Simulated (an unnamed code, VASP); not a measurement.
**AlP in two plane-wave programs**

Aim: how closely do two programs agree when they are given the same cell, functional and k mesh? The cell is taken from a series of runs on this material, whose earlier steps may have relaxed, scaled, displaced or heated it; both programs get it as it stands. Other levels of theory on this material are compared in a session of their own.

Method: plane waves, with VASP 6.6.1 beside it; PBE, in the unnamed code.

### Step 1. Set-up

The cell holds 2 atoms: 1 Al and 1 P. Its edges and angles: a = 3.821 Å, b = 3.821 Å, c = 24.400 Å, α = 90.0°, β = 90.0°, γ = 120.0°. Vacuum lies along c.

### Step 2. The unnamed code: zone-centre phonons, PBE

The unnamed code runs on its PAW soft_1 files.

Second derivatives magnify differences that forces hide, and they need a tight electronic threshold.

Input file input.yaml:

```yaml
crystal:
  lattice:
    - [3.8210205436, 0.0, 0.0]
    - [-1.9105102718, 3.3091008592, 0.0]
    - [0.0, 0.0, 24.4]
  atoms:
    - { symbol: Al, position: [0.3333333333, 0.6666666667, 0.4098360656] }
    - { symbol: P, position: [0.6666666667, 0.3333333333, 0.4098360656] }
  periodic: [true, true, false]
kpoints:
  mp_grid: { grid: [9, 9, 1] }
hamiltonian:
  xc: pbe
  pseudopotentials: { kind: paw, paw: { folder: soft_1 } }
scf:
  occupations: { method: fixed }
output:
  eigenvalues: true
phonons:
  method: dfpt
```

Launch:

```console
> dft run input.yaml --threads 4 --pin off --max-ram 16384MiB --backend cpu --events-out ev --progress --plain --runs-dir out
```

Numbers of over 12 decimals in the logs are rounded to 6 here.

What it wrote:

```text
Warning: crystal.symmetry: narrowed to the stabiliser of the run's FFT grids — unitary ops 12 → 6. A phonons.method: dfpt run fills in the rows of the dynamical matrix that it does not solve by its symmetry operations, which is exact only for operations that map its FFT grids onto themselves: filled in by any other, the frequencies could depend on the order in which like atoms are typed, or, by more than the grids' own error, on where the crystal sits among the grids' points. Excluded: 6 operations. The run can therefore solve more perturbations, solve them on more k-points, or both, and cost more. [rest of the remark cut]
Engine: dft, aarch64-unknown-linux-gnu
Pseudopotentials: kind: paw
Pseudopotential: Al, paw, valence charge 3, recommended cutoff 420 eV (normal), soft_1/Al.paw
Pseudopotential: P, paw, valence charge 5, recommended cutoff 420 eV (normal), soft_1/P.paw
Functional definition: PBE
  parameter kappa = 0.804
  parameter beta = 0.066725
  exchange = pbe_x(kappa = kappa, mu = beta*pi^2/3)
  correlation = pbe_c(beta = beta)
Crystal: 2 atoms, lattice volume = 308.517 Å³
Basis set: ecut = 420 eV, 6009 PW (Γ), exchange–correlation on 54×54×360 points (8 copies of the dense FFT grid, shifted against one another)
Bands: 8, of which v1, the nominal top of the filled ones, is band 4 counted from 1 (3 counted from 0)
Symmetry: 12 space group operations
k-points: 25 of 81 (irreducible under 2 space group operations, time reversal used)
Non-local potential: Al, projectors of the file, l = 0: 2, l = 1: 2, l = 2: 1
Non-local potential: P, projectors of the file, l = 0: 2, l = 1: 2, l = 2: 1
PAW form: soft (Blöchl's): semilocal exchange-correlation on the pseudo side does not see the compensation charge
PAW one-centre angular grid: Al, 110 points (default); XC on 64 Gauss nodes
PAW one-centre angular grid: P, 110 points (default); XC on 64 Gauss nodes
Initial density: superposition of atomic densities (neutral atoms: chi_scale 0, normalization atom)
Initial wavefunctions: pseudopotential atomic-orbital guess
Functional: x = pbe(κ = 0.804, μ = 0.219515), c = pbe(β = 0.066725)
SCF iter   1: F=—  HF=-1294.054584 eV  |F-HF|=—  |Δ(HF+E_count)|=         —  Δρ=2.06e-2  dr2=2.32e0  ethr=3.10e-3  ⟨swp⟩=7.9  Hψ=1890  notcnv=0  defer=46
preconditioner: auto → none  [insulator: Δε(μ)=2.950 eV  Ē_g=9.953 eV  n_scr=10 (ndim 8)  ℏωp=6.0 eV  f_vac=0.746  ε∞_Penn≈1.4]
SCF iter   2: F=—  HF=-1293.341608 eV  |F-HF|=—  |Δ(HF+E_count)|=   7.13e-1  Δρ=7.78e-3  dr2=1.36e-1  ethr=3.10e-3  ⟨swp⟩=4.8  Hψ=763  notcnv=0  defer=48
SCF iter   3: F=—  HF=-1293.311095 eV  |F-HF|=—  |Δ(HF+E_count)|=   3.05e-2  Δρ=3.27e-3  dr2=2.61e-2  ethr=1.70e-3  ⟨swp⟩=2.8  Hψ=334  notcnv=0  defer=50
SCF iter   4: F=—  HF=-1293.307443 eV  |F-HF|=—  |Δ(HF+E_count)|=   3.65e-3  Δρ=2.57e-4  dr2=2.06e-4  ethr=3.26e-4  ⟨swp⟩=2.9  Hψ=353  notcnv=0  defer=50
SCF iter   5: F=—  HF=-1293.307536 eV  |F-HF|=—  |Δ(HF+E_count)|=   9.32e-5  Δρ=6.26e-5  dr2=7.64e-6  ethr=2.57e-6  ⟨swp⟩=3.2  Hψ=462  notcnv=0  defer=50
SCF iter   6: F=—  HF=-1293.307538 eV  |F-HF|=—  |Δ(HF+E_count)|=   2.02e-6  Δρ=1.50e-5  dr2=5.69e-7  ethr=9.55e-8  ⟨swp⟩=2.8  Hψ=341  notcnv=0  defer=50
SCF iter   7: F=—  HF=-1293.307521 eV  |F-HF|=—  |Δ(HF+E_count)|=   1.69e-5  Δρ=3.78e-6  dr2=3.38e-8  ethr=7.11e-9  ⟨swp⟩=2.4  Hψ=318  notcnv=0  defer=50
SCF iter   8: F=—  HF=-1293.307521 eV  |F-HF|=—  |Δ(HF+E_count)|=   7.27e-9  Δρ=4.40e-7  dr2=5.36e-10  ethr=4.23e-10  ⟨swp⟩=2.8  Hψ=330  notcnv=0  defer=50
SCF iter   9: F=-1293.307521 eV  HF=-1293.307521 eV  |F-HF|=7.96e-12  |Δ(HF+E_count)|=  1.46e-10  Δρ=6.17e-8  dr2=7.05e-12  ethr=1.25e-12  ⟨swp⟩=22.5  Hψ=2707  notcnv=0
SCF 1 converged in 9 iterations: F = -1293.307521 eV  dr2 = 7.05e-12
  greatest PAW one-centre occupation: 0.774 electrons in one spin orbital (limit 2), on the P atom at site 1 (counted from 0), in its partial waves of l = 0
DFPT response loops at Γ: preconditioner auto → none (the input reference at scf.mixing.eps_inf says where Resta's filter doesn't serve); β = 0.50; Broyden in place of MSR1
SCF converged after 9 iterations
Free energy (F): -1293.307521 eV
Harris-Foulkes:  -1293.307521 eV  (|F-HF|=7.96e-12)
Internal energy: -1293.307521 eV  (E = F + TS)
E sigma→0 (E₀):  -1293.307521 eV
Fermi energy:    -5.363898 eV
--- Per-component energies (eV) ---
  E_band       = -76.924465
  E_kinetic    = 92.287020
  E_local      = -2549.152167  (includes V_loc(G=0)·N_el)
  E_nonlocal   = 43.577013
  E_hartree    = 1218.837918
  E_xc         = -110.450763
  E_vxc        = -89.768841  (∫ρ·V_xc dr)
  E_paw        = -1028.055701  (= ΣΔE_a)
  E_vpaw       = -11.543344  (= ΣTr[D̂ρ^β])
  E_aug_tail   = -0.000002  (compensation charges beyond the density's cutoff)
  E_ewald      = 1039.649161
  E_smearing   = -0.000000  (= −TS)
  E_closure    = -0.000000  (closes the sum)
  Σ components = -1293.307521   (vs F -1293.307521, Δ=0.00e0)
--- Band table (eV; the first three rows and the last of 25) ---
  k-point 0: bands = ["-16.2108", "-7.4312", "-6.2118", "-6.2118", "-2.4112", "-0.7899", "-0.5852", "-0.5852"]
  k-point 1: bands = ["-16.0897", "-7.3006", "-6.9744", "-6.3796", "-1.9766", "-0.8633 (-0.8634°)", "-0.2885", "-0.1764"]
  k-point 2: bands = ["-15.7447", "-8.4003", "-6.9215", "-6.7393", "-1.9952", "-0.7157 (-0.7158°)", "-0.2972", "0.6730"]
  k-point 24: bands = ["-14.9940", "-9.9312", "-8.1049", "-6.0418", "-1.8150", "-0.4581", "0.0957", "1.1044"]
  ° read free of the cell's end (the report's vacuum.weakly_bound_levels)
--- Phonons (Γ-DFPT): 4 representative perturbations + reference, on 25 of 81 k-points (Σ response iterations 13) ---
  ASR residual: 1.287e-4 → 0.000e0 eV/Å²; symmetrization residual: 2.941e-6 eV/Å²
  The last average, over the group as it would stand without the narrowing to the FFT grids, took up to 3.553e-15 eV/Å² of the zone centre's force constants
  ASR residual per site (eV/Å²): 1.56e-5 1.29e-4
  Γ frequencies (cm⁻¹): -104.91 0.00 0.00 0.00 593.78 593.78
  non-analytic LO–TO correction: not included (Born effective charges unavailable; polar crystals: no LO–TO splitting at Γ)
```

Wall time 7 s (4 threads of Arm Neoverse V2, shared host); peak memory 0.7 GiB.

Reading the cycles: dr2 is the Hartree energy of the density residual (eV), the measure of convergence; HF is the Harris–Foulkes estimate of the energy, which meets the free energy F at convergence.

### Step 3. VASP: zone-centre phonons, PBE

The same cell, functional and mesh now go to VASP, with its own data sets.

Lines of VASP's logs that name or quote its potential files are left out.

Input file INCAR:

```
SYSTEM = AlP
PREC = Accurate
ENCUT = 500
EDIFF = 1E-08
NELM = 120
ISMEAR = 0
SIGMA = 0.01
LREAL = .FALSE.
ALGO = Normal
GGA = PE
NBANDS = 10
LORBIT = 11
LWAVE = .FALSE.
LCHARG = .FALSE.
ISIF = 2
LDIPOL = .TRUE.
IDIPOL = 3
DIPOL = 0.5 0.5 0.41
LVHAR = .TRUE.
IBRION = 8
LASPH = .TRUE.
GGA_COMPAT = .FALSE.
EFERMI = MIDGAP
NELMDL = -8
KPAR = 2
```

Input file POSCAR:

```
AlP
1.0
    3.8210205436      0.0000000000      0.0000000000
   -1.9105102718      3.3091008592      0.0000000000
    0.0000000000      0.0000000000     24.4000000000
Al P
1 1
Direct
    0.3333333333      0.6666666667      0.4098360656
    0.6666666667      0.3333333333      0.4098360656
```

Input file KPOINTS:

```
Automatic mesh
0
Gamma
9 9 1
0 0 0
```

PAW data sets: Al and P (PBE family, release 64).

Launch:

```console
> mpirun -np 2 vasp_std
```

What it wrote:

```text
[banner, memory and clock lines left out]
running    2 mpi-ranks, on    1 nodes
 distrk:  each k-point on    1 cores,    2 groups
 distr:  one band on    1 cores,    1 groups

 POSCAR found type information on POSCAR AlP
 POSCAR found :  2 types and       2 ions
 LDA part: xc-table for (Slater+PW92), standard interpolation
 POSCAR, INCAR and KPOINTS ok, starting setup
 FFT: planning ... GRIDC
 FFT: planning ... GRID_SOFT
 FFT: planning ... GRID
 WAVECAR not read
 entering main loop
       N       E                     dE             d eps       ncg     rms          rms(c)
DAV:   1     0.450874033438E+02    0.45087E+02   -0.21645E+03   240   0.472E+02
DAV:   2    -0.468987710105E+01   -0.49777E+02   -0.46155E+02   354   0.796E+01
DAV:   3    -0.986306331655E+01   -0.51732E+01   -0.51665E+01   348   0.333E+01
DAV:   4    -0.999106717595E+01   -0.12800E+00   -0.12798E+00   370   0.596E+00
DAV:   5    -0.999246174381E+01   -0.13946E-02   -0.13945E-02   366   0.539E-01
DAV:   6    -0.999247210898E+01   -0.10365E-04   -0.10365E-04   364   0.527E-02
DAV:   7    -0.999247269673E+01   -0.58775E-06   -0.58780E-06   406   0.914E-03
DAV:   8    -0.999247269877E+01   -0.20359E-08   -0.19992E-08   372   0.665E-04    0.498E+00
DAV:   9    -0.936849593688E+01    0.62398E+00   -0.13690E+00   292   0.433E+00    0.318E+00
DAV:  10    -0.925542650652E+01    0.11307E+00   -0.53135E-01   332   0.286E+00    0.159E+00
DAV:  11    -0.924266400908E+01    0.12762E-01   -0.59616E-02   362   0.111E+00    0.432E-01
DAV:  12    -0.924270547272E+01   -0.41464E-04   -0.40941E-03   318   0.306E-01    0.139E-01
DAV:  13    -0.924094031736E+01    0.17652E-02   -0.12519E-03   340   0.154E-01    0.395E-02
DAV:  14    -0.924088696205E+01    0.53355E-04   -0.12212E-04   330   0.493E-02    0.363E-02
[...]
DAV:  20    -0.924244377587E+01   -0.23743E-04   -0.81367E-07   372   0.342E-03    0.326E-03
DAV:  21    -0.924247927712E+01   -0.35501E-04   -0.27004E-06   324   0.460E-03    0.174E-03
DAV:  22    -0.924248342444E+01   -0.41473E-05   -0.61094E-08   366   0.863E-04    0.929E-04
DAV:  23    -0.924248684310E+01   -0.34187E-05   -0.10712E-07   304   0.100E-03    0.131E-04
DAV:  24    -0.924248706829E+01   -0.22519E-06   -0.20392E-09   370   0.209E-04    0.244E-04
DAV:  25    -0.924248720662E+01   -0.13834E-06   -0.23645E-09   270   0.164E-04    0.350E-05
DAV:  26    -0.924248721662E+01   -0.10001E-07   -0.40934E-11   362   0.393E-05    0.109E-05
DAV:  27    -0.924248722332E+01   -0.66970E-08   -0.21720E-11   256   0.251E-05
   1 F= -.92424872E+01 E0= -.92424872E+01  d E =0.000000E+00
 Linear response reoptimize wavefunctions to high precision
DAV:   1    -0.924248722313E+01    0.18815E-09    0.42451E-11   348   0.632E-06
DAV:   2    -0.924248722315E+01   -0.17280E-10    0.50642E-11   320   0.708E-07
 Linear response DOF=           4
 Linear response progress:
  Degree of freedom:   1/  4
       N       E                     dE             d eps       ncg     rms          rms(c)
RMM:   1    -0.797383942334E-02   -0.79738E-02    0.86771E-03  1905   0.662E-01
RMM:   2    -0.725642457596E-02    0.71741E-03   -0.66793E-04  1406   0.159E-01    0.972E-02
RMM:   3    -0.712762943925E-02    0.12880E-03   -0.18019E-04  1290   0.640E-02    0.538E-02
RMM:   4    -0.716040635594E-02   -0.32777E-04   -0.13663E-04  1410   0.570E-02    0.111E-02
RMM:   5    -0.714310915645E-02    0.17297E-04   -0.12996E-05  1408   0.196E-02    0.188E-03
RMM:   6    -0.714212533214E-02    0.98382E-06   -0.33047E-07  1442   0.404E-03    0.105E-03
RMM:   7    -0.713807103609E-02    0.40543E-05   -0.71897E-08  1413   0.183E-03    0.210E-04
RMM:   8    -0.713785493194E-02    0.21610E-06   -0.15629E-08  1555   0.445E-04    0.101E-04
RMM:   9    -0.713766620202E-02    0.18873E-06   -0.20729E-08  1491   0.166E-04    0.388E-05
RMM:  10    -0.713762997591E-02    0.36226E-07   -0.19861E-08  1499   0.770E-05    0.104E-05
RMM:  11    -0.713757560396E-02    0.54372E-07   -0.11289E-08  1619   0.314E-05    0.441E-06
RMM:  12    -0.713758461755E-02   -0.90136E-08   -0.75061E-09  1654   0.151E-05    0.142E-06
 first order change of Fermi-energy  -0.12645E-03
 force on displaced ion       1 direction 1 : -18.658   0.000   0.000
 Linear response progress:
  Degree of freedom:   2/  4
       N       E                     dE             d eps       ncg     rms          rms(c)
RMM:   1    -0.104797994598E-01   -0.10480E-01    0.40578E-04   515   0.397E-01
RMM:   2    -0.105011726494E-01   -0.21373E-04   -0.22416E-04   439   0.920E-02    0.601E-02
RMM:   3    -0.101152970099E-01    0.38588E-03   -0.20794E-04   447   0.514E-02    0.394E-02
RMM:   4    -0.989940656349E-02    0.21589E-03   -0.12704E-04   466   0.442E-02    0.170E-02
RMM:   5    -0.988642930010E-02    0.12977E-04   -0.19717E-05   489   0.234E-02    0.473E-03
RMM:   6    -0.991713955942E-02   -0.30710E-04   -0.13484E-06   477   0.541E-03    0.239E-03
RMM:   7    -0.995905989513E-02   -0.41920E-04   -0.41507E-06   485   0.675E-03    0.123E-03
RMM:   8    -0.996366004292E-02   -0.46001E-05   -0.10784E-06   488   0.281E-03    0.596E-04
RMM:   9    -0.997498777111E-02   -0.11328E-04   -0.24826E-06   497   0.374E-03    0.375E-04
RMM:  10    -0.997226869520E-02    0.27191E-05   -0.59524E-07   516   0.173E-03    0.149E-04
RMM:  11    -0.997082493020E-02    0.14438E-05   -0.85393E-08   508   0.709E-04    0.106E-04
RMM:  12    -0.996936720186E-02    0.14577E-05   -0.37598E-08   510   0.500E-04    0.473E-05
RMM:  13    -0.996934876159E-02    0.18440E-07   -0.20671E-09   504   0.125E-04    0.218E-05
RMM:  14    -0.996928093238E-02    0.67829E-07   -0.16849E-09   497   0.123E-04    0.125E-05
RMM:  15    -0.996946489253E-02   -0.18396E-06   -0.26958E-10   512   0.580E-05    0.886E-06
RMM:  16    -0.996984713714E-02   -0.38224E-06    0.44860E-10   506   0.409E-05    0.542E-06
RMM:  17    -0.997002940168E-02   -0.18226E-06    0.97581E-10   494   0.188E-05    0.453E-06
RMM:  18    -0.997021607536E-02   -0.18667E-06    0.30020E-09   485   0.211E-05    0.952E-07
RMM:  19    -0.997021992199E-02   -0.38466E-08    0.37659E-09   453   0.736E-06    0.634E-07
 first order change of Fermi-energy   0.52205E-01
 force on displaced ion       1 direction 3 :  -0.000  -0.000   3.142
 Linear response progress:
  Degree of freedom:   3/  4
       N       E                     dE             d eps       ncg     rms          rms(c)
RMM:   1    -0.508376940309E-01   -0.50838E-01    0.60682E-02  1805   0.150E+00
RMM:   2    -0.509442660914E-01   -0.10657E-03   -0.17272E-03  1401   0.274E-01    0.151E-01
RMM:   3    -0.511880427663E-01   -0.24378E-03   -0.54911E-04  1201   0.111E-01    0.731E-02
RMM:   4    -0.517490506344E-01   -0.56101E-03   -0.32576E-04  1319   0.759E-02    0.196E-02
RMM:   5    -0.518119089347E-01   -0.62858E-04   -0.15968E-05  1422   0.246E-02    0.968E-03
RMM:   6    -0.517995845051E-01    0.12324E-04   -0.54558E-07  1492   0.516E-03    0.790E-03
RMM:   7    -0.518045278643E-01   -0.49434E-05   -0.16305E-07  1355   0.250E-03    0.949E-04
RMM:   8    -0.518113508377E-01   -0.68230E-05   -0.79363E-08  1524   0.109E-03    0.311E-04
RMM:   9    -0.518120727220E-01   -0.72188E-06    0.14440E-08  1420   0.443E-04    0.157E-04
RMM:  10    -0.518123132885E-01   -0.24057E-06   -0.11814E-08  1683   0.115E-04    0.263E-05
RMM:  11    -0.518123929972E-01   -0.79709E-07    0.10501E-08  1486   0.558E-05    0.135E-05
RMM:  12    -0.518123438329E-01    0.49164E-07   -0.25383E-09  1687   0.398E-05    0.453E-06
RMM:  13    -0.518123411440E-01    0.26889E-08   -0.16697E-08  1504   0.355E-05    0.739E-07
 first order change of Fermi-energy   0.12876E-03
 force on displaced ion       2 direction 1 : -18.657   0.000   0.000
 Linear response progress:
  Degree of freedom:   4/  4
       N       E                     dE             d eps       ncg     rms          rms(c)
RMM:   1    -0.628363993673E-01   -0.62836E-01    0.12368E-02   539   0.117E+00
RMM:   2    -0.628598681200E-01   -0.23469E-04   -0.12547E-03   437   0.211E-01    0.653E-02
RMM:   3    -0.626893089737E-01    0.17056E-03   -0.27213E-04   415   0.672E-02    0.435E-02
RMM:   4    -0.628088076918E-01   -0.11950E-03   -0.66787E-05   441   0.295E-02    0.146E-02
RMM:   5    -0.629598133889E-01   -0.15101E-03   -0.38438E-06   427   0.110E-02    0.441E-03
RMM:   6    -0.630713229952E-01   -0.11151E-03   -0.21956E-06   485   0.718E-03    0.274E-03
RMM:   7    -0.631470066907E-01   -0.75684E-04   -0.24761E-06   477   0.528E-03    0.857E-04
RMM:   8    -0.631606201974E-01   -0.13614E-04   -0.10336E-06   489   0.273E-03    0.754E-04
RMM:   9    -0.631630428345E-01   -0.24226E-05   -0.11109E-06   493   0.243E-03    0.251E-04
RMM:  10    -0.631602300771E-01    0.28128E-05   -0.33113E-07   509   0.126E-03    0.165E-04
RMM:  11    -0.631590085415E-01    0.12215E-05   -0.55092E-08   486   0.566E-04    0.763E-05
RMM:  12    -0.631565986258E-01    0.24099E-05   -0.17378E-08   490   0.342E-04    0.430E-05
RMM:  13    -0.631562368841E-01    0.36174E-06   -0.28743E-09   503   0.129E-04    0.201E-05
RMM:  14    -0.631563354228E-01   -0.98539E-07   -0.26919E-09   491   0.680E-05    0.664E-06
RMM:  15    -0.631567694740E-01   -0.43405E-06   -0.54157E-09   504   0.660E-05    0.375E-06
RMM:  16    -0.631569318129E-01   -0.16234E-06   -0.11153E-08   503   0.356E-05    0.340E-06
RMM:  17    -0.631573868793E-01   -0.45507E-06   -0.23032E-08   483   0.361E-05    0.224E-06
RMM:  18    -0.631575264035E-01   -0.13952E-06   -0.76272E-09   458   0.300E-05    0.276E-06
RMM:  19    -0.631575815168E-01   -0.55113E-07    0.75987E-10   443   0.286E-05    0.534E-07
RMM:  20    -0.631575817346E-01   -0.21782E-09    0.10214E-08   410   0.261E-05    0.441E-07
 first order change of Fermi-energy   0.98352E-01
 force on displaced ion       2 direction 3 :  -0.000   0.000  -3.664
 Linear response finished
```

### Correction: the dipole correction in a response run

The input of VASP's phonon run in step 3 combines linear response (IBRION = 8) with the dipole correction (LDIPOL). VASP doesn't warn of that, but in this version the combination can spoil the modes that move atoms along the normal. The modes show it: a free slab can be moved in any direction at no cost, so three of them must be zero, yet only two lie within 10 cm⁻¹ of zero.

The rerun leaves the dipole correction out. Changes to INCAR:

```diff
-LDIPOL = .TRUE.
-IDIPOL = 3
-DIPOL = 0.5 0.5 0.41
-LVHAR = .TRUE.
```

Before and after:

| run | LDIPOL |
| --- | --- |
| first run | on |
| rerun | off |
| finite displacements | on |

The modes in cm⁻¹, with imaginary ones negative and each column sorted, so that a row need not be the same vibration throughout:

| no. | first run | rerun | finite displacements | unnamed code, unchanged |
| --- | --- | --- | --- | --- |
| 1 | -178.2 | -107.8 | -105.4 | -104.9 |
| 2 | 0.0 | 0.0 | 0.0 | 0.0 |
| 3 | 0.0 | 0.0 | 0.0 | 0.0 |
| 4 | 179.6 | 0.2 | 0.2 | 0.0 |
| 5 | 593.2 | 593.2 | 593.2 | 593.8 |
| 6 | 593.2 | 593.2 | 593.2 | 593.8 |

Finite displacements (IBRION = 6) are an independent check, and do work with the dipole correction. Row by row, the rerun and that check differ by at most 2.4 cm⁻¹. The first run was on 2 MPI ranks of Intel Xeon Platinum 8488C (Sapphire Rapids), shared host. The new runs used another build of VASP 6.6.1, on 2 MPI ranks of AMD EPYC (Zen 3) in a virtual machine, shared host.

Row by row, the first run and the rerun differ most at no. 1 (-178.2 against -107.8 cm⁻¹) and no. 4 (179.6 against 0.2 cm⁻¹). Row by row, the rerun and the unnamed code differ by at most 2.9 cm⁻¹. These values supersede the first ones. Other numbers and conclusions above still rest on the first settings, and may be off too.

(Continued in part 2 of 2.)

[Lines on the potential files, build, host, timing and source positions are cut from VASP's logs without a mark.]

[Logs are printed without paths, hosts, clocks, repeated set-up lines and the standing remarks that a program may print on its own settings, such as how far it seeks lower states.]

[Hosts, paths, dates, database ids (printed as entryN), source tags and the programs' standing remarks are cut or masked in the printed files.]

[VASP runs that did not converge can be left out without a line of their own.]
